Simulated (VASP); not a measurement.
Input of a VASP 6.6.1 run:

File INCAR:

```
SYSTEM = PbS
PREC = Accurate ; ENCUT = 520
EDIFF = 1E-8 ; ISMEAR = 0
SIGMA = 0.01 ; LREAL = .False.
LASPH = .True. ; NELM = 100
ALGO = Normal ; ISIF = 2
LWAVE = .False. ; LCHARG = .False.
METAGGA = R2SCAN ; LMIXTAU = .True.
LCALCEPS = .True.
```

Contents of KPOINTS:

```
Automatic mesh
0
Gamma
  6 6 6
  0 0 0
```

Contents of POSCAR:

```
PbS
1.0
   -0.0409198569      2.9761851461      2.9761851461
    2.9761851461     -0.0409198569      2.9761851461
    2.9761851461      2.9761851461     -0.0409198569
Pb S
1 1
Direct
    0.0000000000      0.0000000000      0.0000000000
    0.5000000000      0.5000000000      0.5000000000
```

Potentials or basis: VASP PAW PBE potentials, release 64 (Pb_d, S).

The run is started by

```sh
$ cat potpaw_PBE.64/Pb_d/POTCAR potpaw_PBE.64/S/POTCAR > POTCAR
$ mpirun -np 1 vasp_std > vasp.out
```

(1) What does it give for the electronic dielectric tensor (diagonal)?

(2) Estimate the Born charges (mean of the diagonal).

(3) What does it give for the band gap on the k mesh?

Results:

(1) 13.65.

(2) Pb +4.34; S -4.34 e.

(3) 0.60 eV (least direct gap 0.71 eV).

Caveat: the cell differs from its parent crystal (epitaxial 111 strain +1.0%); the gap is small at this level, so the dielectric constant is sensitive to it; spin-orbit coupling is left out, which moves the levels of the heavy elements.

The VASP run behind this (2 atoms in its input) needed 46 min (wall time) on one MPI rank of Intel Xeon Platinum 8259CL (Skylake/Cascade Lake). The host was shared, so the time is rough.

Refining the calculation:

The output of the VASP run above holds a warning:

```
One or more components of EFIELD_PEAD are too large for comfort. In
all probability, you are too near to the onset of Zener tunneling.
Possible SOLUTIONS:
) Choose a smaller electric field.
) Use a less dense grid of k-points.
```

The finite field is too strong for this gap and k mesh. Near the onset of Zener tunnelling the polarised state is no longer stable, and the response needn't be linear. A weaker field also needs a tight EDIFF, as the signal shrinks with it.

The run was repeated with this line in the INCAR, all else as before:

```
EFIELD_PEAD = 0.002 0.002 0.002
```

The warning no longer appears.

|  | first run | second run |
| --- | --- | --- |
| electronic dielectric constant, mean of the diagonal | 13.65 | 13.52 |
| largest Born charge in size, mean of the diagonal (e) | 4.34 | 4.40 |

With the change the largest Born charge rises by 0.06 e. The weaker field's signal is nearer the noise of the electronic convergence, so the difference is a guide to the uncertainty rather than a correction.

Both runs used VASP 6.6.1, the later one in a build with local bug fixes that don't change this comparison. The second took 20 min on one core of an Intel Xeon 6975P-C, on a shared host.
